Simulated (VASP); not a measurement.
**SbW2: equilibrium volume by level of theory**

The structure is cubic, space group Fm-3m (No. 225). Conventional cell: a = 6.266 Å, b = 6.266 Å, c = 6.266 Å, α = 90.00°, β = 90.00°, γ = 90.00°. Sb (site symmetry m-3m) is surrounded by 8 W at 2.71 Å. W (site symmetry -43m) is surrounded by 4 Sb at 2.71 Å.

The cell comes from a database or a generator and needn't be the stable form of this composition.

```tsv
rung	level	program and potentials	cutoff (eV)	k mesh	smearing	equilibrium volume (Å³/atom)	notes
LDA	LDA	VASP, VASP PAW LDA potentials, 600 eV	600	7 × 7 × 7	fermi-dirac 0.05	19.58	-
GGA	PBEsol	VASP, VASP PAW PBE potentials, 600 eV	600	7 × 7 × 7	fermi-dirac 0.05	19.92	potentials made for PBE
GGA	RPBE	VASP, VASP PAW PBE potentials, 600 eV	600	7 × 7 × 7	fermi-dirac 0.05	20.83	potentials made for PBE
GGA	AM05	VASP, VASP PAW PBE potentials, 600 eV	600	7 × 7 × 7	fermi-dirac 0.05	19.81	potentials made for PBE
GGA	revPBE	VASP, VASP PAW PBE potentials, 600 eV	600	7 × 7 × 7	fermi-dirac 0.05	20.74	potentials made for PBE
GGA	PBE	VASP, VASP PAW PBE potentials, 600 eV	600	7 × 7 × 7	methfessel-paxton 0.1	20.52	-
GGA	BLYP	VASP, VASP PAW PBE potentials, 600 eV	600	7 × 7 × 7	fermi-dirac 0.05	21.55	potentials made for PBE
GGA	PW91	VASP, VASP PAW PBE potentials, 600 eV	600	7 × 7 × 7	fermi-dirac 0.05	20.63	potentials made for PBE
non-local van der Waals functional	vdW-DF-cx	VASP, VASP PAW PBE potentials, 600 eV	600	7 × 7 × 7	fermi-dirac 0.05	20.05	potentials made for PBE
non-local van der Waals functional	rev-vdW-DF2	VASP, VASP PAW PBE potentials, 600 eV	600	7 × 7 × 7	fermi-dirac 0.05	20.29	potentials made for PBE
non-local van der Waals functional	optB88-vdW	VASP, VASP PAW PBE potentials, 600 eV	600	7 × 7 × 7	fermi-dirac 0.05	20.59	potentials made for PBE
```

Task: relaxation of cell and atoms. All rows: no spin polarisation. Smearing widths are in eV. The cell comes from a database and isn't always the measured one. No row holds spin-orbit coupling.

By rung: LDA 19.58; GGA 19.81 to 21.55; non-local van der Waals functional 20.05 to 20.59 Å³/atom.

Run times: 11 timed runs behind this (inputs of 3 atoms) needed 35 s to 3.6 min of wall time each (median 56 s), on one MPI rank of Intel Xeon 6975P-C (Granite Rapids). Of these: PBE cell relaxation, 35 s; RPBE cell relaxation, 45 s; PBEsol cell relaxation, 53 s; AM05 cell relaxation, 58 s; optB88-vdW cell relaxation, 3 min; rev-vdW-DF2 cell relaxation, 3.6 min. Launch command: `mpirun -np 1 vasp_std > vasp.out`. This isn't a like-for-like benchmark. The hosts were shared with other jobs.

A second look at the settings:

There is a warning in the output of some of the VASP runs behind these results:

```
Your highest band is occupied at some k-points! Unless you are
performing a calculation for an insulator or semiconductor, without
unoccupied bands, you have included TOO FEW BANDS!! Please increase
the parameter NBANDS in file INCAR to ensure that the highest band
is unoccupied at all k-points. It is always recommended to include
a few unoccupied bands to accelerate the convergence of
molecular-dynamics runs (even for insulators or semiconductors),
since the presence of unoccupied bands improves wavefunction
prediction and helps to suppress 'band-crossings'.
```

With so few bands the highest one wasn't always empty. A run without an empty band can't tell whether further states should be occupied, and if they should, its results are off.

The runs in the next table were repeated with the change shown and all else as before. The warning no longer appears. No other runs are compared here.

| run | change | quantity | first run | second run |
| --- | --- | --- | --- | --- |
| SbW2, AM05, 7×7×7 mesh | NBANDS default → 28 | relaxed volume per atom (Å³) | 19.81 | 19.80 |
| SbW2, LDA, 7×7×7 mesh | NBANDS default → 28 | relaxed volume per atom (Å³) | 19.58 | 19.59 |
| SbW2, PBEsol, 7×7×7 mesh | NBANDS default → 28 | relaxed volume per atom (Å³) | 19.92 | 19.92 |
| SbW2, BLYP, 7×7×7 mesh | NBANDS default → 28 | relaxed volume per atom (Å³) | 21.55 | 21.55 |
| SbW2, vdW-DF-cx, 7×7×7 mesh | NBANDS default → 28 | relaxed volume per atom (Å³) | 20.05 | 20.05 |
| SbW2, rev-vdW-DF2, 7×7×7 mesh | NBANDS default → 28 | relaxed volume per atom (Å³) | 20.29 | 20.29 |
| SbW2, PBE, 7×7×7 mesh | NBANDS default → 28 | relaxed volume per atom (Å³) | 20.52 | 20.52 |
| SbW2, revPBE, 7×7×7 mesh | NBANDS default → 28 | relaxed volume per atom (Å³) | 20.74 | 20.74 |

The values in the table hardly move, which could only be known by checking.

All runs used VASP 6.6.1, the later ones in a build with local bug fixes. The second runs took 50 s to 18 min each on one core of an Intel Xeon, on a shared host.
